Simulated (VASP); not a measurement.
Wanted: the native input for a VASP 6.6.1 run.

```
Task                            : G0W0 quasiparticle levels
Functional                      : PBE
Potentials or basis             : VASP PAW PBE potentials, release 64 (Cd_GW, S_GW)
Cutoff                          : 500 eV
k mesh                          : 4 × 4 × 4
Occupations                     : gaussian, width 0.01 eV
Spin                            : no spin polarisation
Dipole correction               : no
GW scheme                       : G0W0
GW iterations                   : 1
Cutoff of the response function : 120
Frequency points                : 96
Empty bands                     : 121
Further INCAR settings          : ALGO = EVGW0; EDIFF = 1e-08; NBANDS = 130
```

CdS:

```
Cd S
1.0
     0.00000    2.72678    2.72678
     2.72678    0.00000    2.72678
     2.72678    2.72678    0.00000
Cd S
1 1
Direct
  0.00000 0.00000 0.00000
  0.50000 0.50000 0.50000
```

One way to write it, as run:

POSCAR

```
CdS
1.0
    0.0000000000      2.7267765870      2.7267765870
    2.7267765870      0.0000000000      2.7267765870
    2.7267765870      2.7267765870      0.0000000000
Cd S
1 1
Direct
    0.0000000000      0.0000000000      0.0000000000
    0.5000000000      0.5000000000      0.5000000000
```

INCAR.step1

```
SYSTEM = CdS
PREC = Accurate
ENCUT = 500
EDIFF = 1E-8
ISMEAR = 0
SIGMA = 0.01
LREAL = .False.
LASPH = .True.
NELM = 60
ALGO = Normal
LWAVE = .True.
LCHARG = .False.
GGA = PE
```

INCAR.step2

```
SYSTEM = CdS
PREC = Accurate
ENCUT = 500
EDIFF = 1E-8
ISMEAR = 0
SIGMA = 0.01
LREAL = .False.
LASPH = .True.
NELM = 1
ALGO = Exact
LWAVE = .True.
LCHARG = .False.
GGA = PE
NBANDS = 130
LOPTICS = .True.
ISTART = 1
```

INCAR.step3

```
SYSTEM = CdS
PREC = Accurate
ENCUT = 500
EDIFF = 1E-8
ISMEAR = 0
SIGMA = 0.01
LREAL = .False.
LASPH = .True.
ALGO = EVGW0
LWAVE = .False.
LCHARG = .False.
GGA = PE
NELMGW = 1
NBANDS = 130
ENCUTGW = 120.0
NOMEGA = 96
PRECFOCK = Fast
ISTART = 1
NBANDSGW = 17
OMEGAMAX = 20
```

KPOINTS

```
regular mesh
0
Gamma
  4 4 4
  0 0 0
```

Potentials or basis: VASP PAW PBE potentials, release 64 (Cd_GW, S_GW).

The run is started by

```console
$ cat potpaw_PBE.64/Cd_GW/POTCAR potpaw_PBE.64/S_GW/POTCAR > POTCAR
$ cp INCAR.step1 INCAR
$ mpirun -np 1 vasp_std > vasp.out
$ cp INCAR.step2 INCAR
$ mpirun -np 1 vasp_std > vasp.out
$ cp INCAR.step3 INCAR
$ mpirun -np 1 vasp_std > vasp.out
```

Results of the run:

```
Quasiparticle gap                                   : 0.81 eV
Least direct quasiparticle gap                      : 2.33 eV
Band gap of the starting levels on the mesh         : 0.21 eV
Least direct gap of the starting levels on the mesh : 1.72 eV
```

Caveat: the k points lie up to 0.50 Å⁻¹ apart; screening cutoff and mesh are small and nothing is extrapolated, so the quasiparticle values aren't converged; the structure was generated, so it needn't be the stable form of CdS.

Wall time 2.6 min on 1 thread of AMD EPYC 9R45 96-Core Processor (Zen 5) (shared host), peak memory 0.36 GiB.

A second look at the settings:

There is a warning in the output of the VASP run above:

```
Automatic setting of frequency mesh for GW failed. Frequency mesh
properly not suitable for determining QP energies. Consider
increasing number of kpoints.
```

The frequency grid, with NOMEGA = 96 and OMEGAMAX = 20, is too coarse for a Kohn–Sham gap of 0.21 eV. The warning speaks of k-points, but it appears when OMEGAMAX/NOMEGA is more than about half the Kohn–Sham gap, and a denser frequency grid ends it on the same k mesh.

So the calculation was run again with this line in the INCAR, all else as before:

```
NOMEGA = 208
```

The warning no longer appears. A third run, with NOMEGA = 320, tests whether that is enough.

|  | first run | second run | third run |
| --- | --- | --- | --- |
| quasiparticle gap (eV) | 0.81 | 0.82 | 0.84 |
| least direct quasiparticle gap (eV) | 2.33 | 2.33 | 2.35 |

Here the coarse grid did little harm: the three values of the gap lie within 0.03 eV, and those of the direct gap within 0.02 eV. That could only be known by checking. The k mesh, the bands and the response cutoff are unchanged, so this says nothing about their convergence.

All runs used VASP 6.6.1, the later ones in a build with local bug fixes that don't change this comparison. The second took 189 s on one core of an Intel Xeon Platinum 8259CL, on a shared host.
